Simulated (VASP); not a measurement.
Runs of VASP 6.6.1 on Se. The structure is that of space group P6_3/mmc (No. 194), or close to it. The cells are those of the table. 

```csv
task,cell,k mesh,cutoff (eV),gap on the mesh (eV),pressure (GPa),relaxed volume (Å³/atom),largest force (eV/Å)
relaxation of cell and atoms,"relaxed from a = 4.219, b = 4.219, c = 6.962 Å, angles 90.0, 90.0, 120.0°, 4 atoms",6 × 6 × 4,600,-,0.0,37.80,0.02
relaxation of cell and atoms,"relaxed from a = 3.732, b = 3.732, c = 7.370 Å, angles 90.0, 90.0, 120.0°, 4 atoms",6 × 6 × 4,600,none,0.0,(b),-
single point,"a = 3.732, b = 3.732, c = 7.370 Å, angles 90.0, 90.0, 120.0°, 4 atoms",6 × 6 × 4,520,none,-0.3,-,-
single point,"a = 3.732, b = 3.732, c = 7.370 Å, angles 90.0, 90.0, 120.0°, 4 atoms",6 × 6 × 2,520,none,-0.1,-,-
relaxation of cell and atoms,"relaxed from a = 3.432, b = 3.432, c = 11.068 Å, angles 90.0, 90.0, 120.0°, 4 atoms",6 × 6 × 2,600,none,-0.1,(c),-
relaxation of cell and atoms,"relaxed from a = 3.640, b = 3.640, c = 9.913 Å, angles 90.0, 90.0, 120.0°, 4 atoms",6 × 6 × 2,600,-,-0.1,25.19,-
single point,"a = 3.640, b = 3.640, c = 9.913 Å, angles 90.0, 90.0, 120.0°, 4 atoms",6 × 6 × 2,520,none,(a),-,-
single point,"a = 3.756, b = 3.756, c = 7.300 Å, angles 90.0, 90.0, 120.0°, 4 atoms",15 × 15 × 6,520,none,-0.1,-,-
single point,"a = 4.315, b = 4.315, c = 9.448 Å, angles 90.0, 90.0, 120.0°, 4 atoms",12 × 12 × 6,520,none,0.0,-,-
single point,"a = 4.219, b = 4.219, c = 6.962 Å, angles 90.0, 90.0, 120.0°, 4 atoms",6 × 6 × 4,520,none,8.7,-,0.85
single point,"a = 4.286, b = 4.286, c = 9.095 Å, angles 90.0, 90.0, 120.0°, 4 atoms",6 × 6 × 4,520,none,0.1,-,-
```

Alike in all rows: level r2SCAN; potentials or basis VASP PAW PBE potentials, release 64 (Se); no spin polarisation; smearing gaussian 0.1 eV.

Question: Fill in the values left out.

Answer: (a) 48.1; (b) 22.12; (c) 22.22.

Caveats: some runs use coarse meshes; the PAW data sets were made with another functional, which shifts forces and pressure a little; the volume moved by over 15 % at a fixed basis, so the end points are rough (some runs); the bands computed are all filled at some k points, so no gap is given (some runs).

A k mesh can miss the band edges, and the runs leave out spin-orbit coupling on Se.

A gap of «none» marks levels without a gap at the run's occupations.

Wall times with 4 atoms in the input: r2SCAN single point (7 runs), 59 s to 8 min each; r2SCAN cell relaxation (4 runs), 4.5 to 30 min each. They ran on one MPI rank of AMD EPYC 9R45 (Zen 5) or Intel Xeon 6975P-C (Granite Rapids). Launch command: `mpirun -np 1 vasp_std > vasp.out`. The times give a sense of scale, and aren't a controlled comparison. The hosts were shared with other jobs.

Checking the settings:

The output of one of the VASP runs behind these results (Se, r2SCAN, 6×6×4 mesh) holds a warning:

```
Your highest band is occupied at some k-points! Unless you are
performing a calculation for an insulator or semiconductor, without
unoccupied bands, you have included TOO FEW BANDS!! Please increase
the parameter NBANDS in file INCAR to ensure that the highest band
is unoccupied at all k-points. It is always recommended to include
a few unoccupied bands to accelerate the convergence of
molecular-dynamics runs (even for insulators or semiconductors),
since the presence of unoccupied bands improves wavefunction
prediction and helps to suppress 'band-crossings'.
```

With 16 bands the highest one wasn't always empty. A run without an empty band can't tell whether further states should be occupied, and if they should, its results are off.

The run was repeated with this line in the INCAR, and nothing else changed:

```
NBANDS = 23
```

The warning no longer appears.

|  | first run | second run |
| --- | --- | --- |
| relaxed volume per atom (Å³) | 37.80 | 37.62 |

Here the values hardly move, which could only be known by checking.

Both runs used VASP 6.6.1, the later one in a build with local bug fixes that don't change this comparison. The second took 87 min on one core of an Intel Xeon Platinum 8375C, on a shared host.
